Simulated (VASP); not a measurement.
Si3As:

```
Si As
1.0
     3.28334    0.00000    0.00000
     0.00000    3.28334    0.00000
     0.00000    0.00000    6.34061
Si As
3 1
Direct
  0.50000 0.50000 0.23654
  0.50000 0.50000 0.76346
  0.00000 0.00000 0.50000
  0.00000 0.00000 0.00000
```

The cell was generated, and may not be a known phase.

```yaml
Program: VASP 6.6.1
Task: relaxation of cell and atoms
Functional: PBE
Potentials_or_basis: VASP PAW PBE potentials, release 64 (Si, As_d)
Cutoff: 510 eV
k_mesh: 6 × 6 × 4
Occupations: gaussian, width 0.1 eV
Spin: no spin polarisation
```

At the start: pressure -4.5 GPa; volume 17.09 Å³/atom.

Where does the relaxation end?

Over 12 steps the energy falls by 62.0 meV/atom and the volume is 15.98 Å³/atom (-6.5 %); space group P4/mmm (No. 123, to 0.1 Å) before and after.

Step by step:
```
step  energy change (eV)  largest force (eV/Å)  pressure (GPa)  volume (Å³)
   1              0.0000                0.3409           -4.50        68.35
   2             -0.0958                0.4524           -0.05        63.71
   3             -0.0976                0.4961            0.83        62.99
   4             -0.1238                0.4251            0.74        62.91
   5             -0.1863                0.4690            0.94        62.66
   6             -0.1975                0.4562            3.27        62.08
   7             -0.2044                0.4256            1.23        62.51
   8             -0.2335                0.1751            1.89        62.30
   9             -0.2287                0.0611            2.51        62.19
  10             -0.2345                0.1055            2.07        62.27
  11             -0.2326                0.0491           -2.28        65.77
  12             -0.2480                0.0274           -0.16        63.90
```

Final structure:
```
Si As
1.0
     3.30358    0.00000    0.00000
     0.00000    3.30358    0.00000
     0.00000    0.00000    5.85533
Si As
3 1
Direct
  0.50000 0.50000 0.28058
  0.50000 0.50000 0.71942
  0.00000 0.00000 0.50000
  0.00000 0.00000 0.00000
```

Caveat: the highest band isn't always empty, so the run may have too few bands.

Run time: the PBE cell relaxation behind this (4 atoms in its input) took 2 min on one MPI rank of AMD EPYC 9R45 (Zen 5). The command was `mpirun -np 1 vasp_std > vasp.out`. The host was shared, so the time is rough.

Follow-up:

The output of the VASP run above holds a warning:

```
Your highest band is occupied at some k-points! Unless you are
performing a calculation for an insulator or semiconductor, without
unoccupied bands, you have included TOO FEW BANDS!! Please increase
the parameter NBANDS in file INCAR to ensure that the highest band
is unoccupied at all k-points. It is always recommended to include
a few unoccupied bands to accelerate the convergence of
molecular-dynamics runs (even for insulators or semiconductors),
since the presence of unoccupied bands improves wavefunction
prediction and helps to suppress 'band-crossings'.
```

With 17 bands the highest one wasn't always empty. A run without an empty band can't tell whether further states should be occupied, and if they should, its results are off.

The run was repeated with this line in the INCAR, all else as before:

```
NBANDS = 24
```

The warning no longer appears.

|  | first run | second run |
| --- | --- | --- |
| relaxed volume per atom (Å³) | 15.98 | 15.98 |
| relaxed length of the first cell vector (Å) | 3.304 | 3.304 |
| relaxed length of the third cell vector (Å) | 5.855 | 5.856 |

Here the values hardly move, which could only be known by checking.

Both runs used VASP 6.6.1, the later one in a build with local bug fixes. The second took 151 s on one core of an Intel Xeon 6975P-C, on a shared host.
